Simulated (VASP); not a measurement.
Runs of VASP 6.6.1 on SnH. The structure is that of space group P-3m1 (No. 164), or close to it. The cells are those of the table. 

| task | level | potentials or basis | cell | cutoff (eV) | smearing | gap on the mesh (eV) | largest force (eV/Å) |
| --- | --- | --- | --- | --- | --- | --- | --- |
| single point | LDA | VASP PAW LDA potentials, release 64 (Sn_d, H) | a = 4.659, b = 4.659, c = 32.367 Å, angles 90.0, 90.0, 120.0°, 4 atoms | 520 | gaussian 0.01 eV | 0.48 | 0.18 |
| single point | r2SCAN | VASP PAW PBE potentials, release 64 (Sn_d, H) | a = 4.659, b = 4.659, c = 32.367 Å, angles 90.0, 90.0, 120.0°, 4 atoms | 520 | fermi-dirac 0.02 eV | 0.82 | 0.01 |
| single point | PBEsol | VASP PAW PBE potentials, release 64 (Sn_d, H) | a = 4.634, b = 4.634, c = 32.367 Å, angles 90.0, 90.0, 120.0°, 4 atoms | 520 | fermi-dirac 0.02 eV | 0.60 | 0.02 |
| relaxation of cell and atoms | PBE | VASP PAW PBE potentials, release 64 (Sn_d, H) | relaxed from a = 4.540, b = 4.540, c = 20.000 Å, angles 90.0, 90.0, 120.0°, 4 atoms | 600 | fermi-dirac 0.02 eV | (a) | - |
| single point | PBE | VASP PAW PBE potentials, release 64 (Sn_d, H) | a = 4.659, b = 4.659, c = 32.367 Å, angles 90.0, 90.0, 120.0°, 4 atoms | 520 | fermi-dirac 0.02 eV | 0.57 | 0.15 |
| single point | PBE | VASP PAW PBE potentials, release 64 (Sn_d, H) | a = 4.713, b = 4.713, c = 32.367 Å, angles 90.0, 90.0, 120.0°, 4 atoms | 520 | fermi-dirac 0.02 eV | (c) | 0.02 |
| single point | r2SCAN | VASP PAW PBE potentials, release 64 (Sn_d, H) | a = 4.659, b = 4.659, c = 32.367 Å, angles 90.0, 90.0, 120.0°, 4 atoms | 520 | gaussian 0.01 eV | 0.82 | 0.01 |
| single point | LDA | VASP PAW LDA potentials, release 64 (Sn_d, H) | a = 4.581, b = 4.581, c = 32.367 Å, angles 90.0, 90.0, 120.0°, 4 atoms | 520 | fermi-dirac 0.02 eV | (b) | 0.02 |

Alike in all rows: no spin polarisation; k mesh 6 × 6 × 1.

Q: Estimate the missing entries.

A: (a) 0.44; (b) 0.66; (c) 0.43.

Caveats: spin-orbit coupling is left out, which moves the levels of the heavy elements; the PAW data sets were made with another functional, which shifts forces and pressure a little (some runs).

A k mesh can miss the band edges, and the runs leave out spin-orbit coupling on Sn.

Refining the calculation:

There is a fault in the input of one of the VASP runs behind these results (SnH, PBE, 6×6×1 mesh). ISIF = 3 relaxes the whole cell, including the vector across the vacuum. That length has no physical value to relax to, so the relaxed volume means nothing, and if the vacuum shrinks the periodic images begin to interact. Only the in-plane vectors should relax.

So the calculation was run again with this line in the INCAR, and nothing else changed:

```
LATTICE_CONSTRAINTS = .TRUE. .TRUE. .FALSE.
```

|  | first run | second run |
| --- | --- | --- |
| length of the vector across the vacuum (Å) | 19.950 | 20.000 |
| relaxed length of the first cell vector (Å) | 4.712 | 4.712 |
| relaxed length of the second cell vector (Å) | 4.712 | 4.712 |
| gap on the k mesh (eV) | 0.44 | 0.44 |

The first run's third vector and volume are artefacts of the relaxation. The in-plane vectors agree to 0.002 Å, so those stand.

Both runs used VASP 6.6.1, the later one in a build with local bug fixes that don't change this comparison. The second took 9.9 min on one core of an Intel Xeon 6975P-C, on a shared host.

Launch command of the runs: `mpirun -np 1 vasp_std > vasp.out`
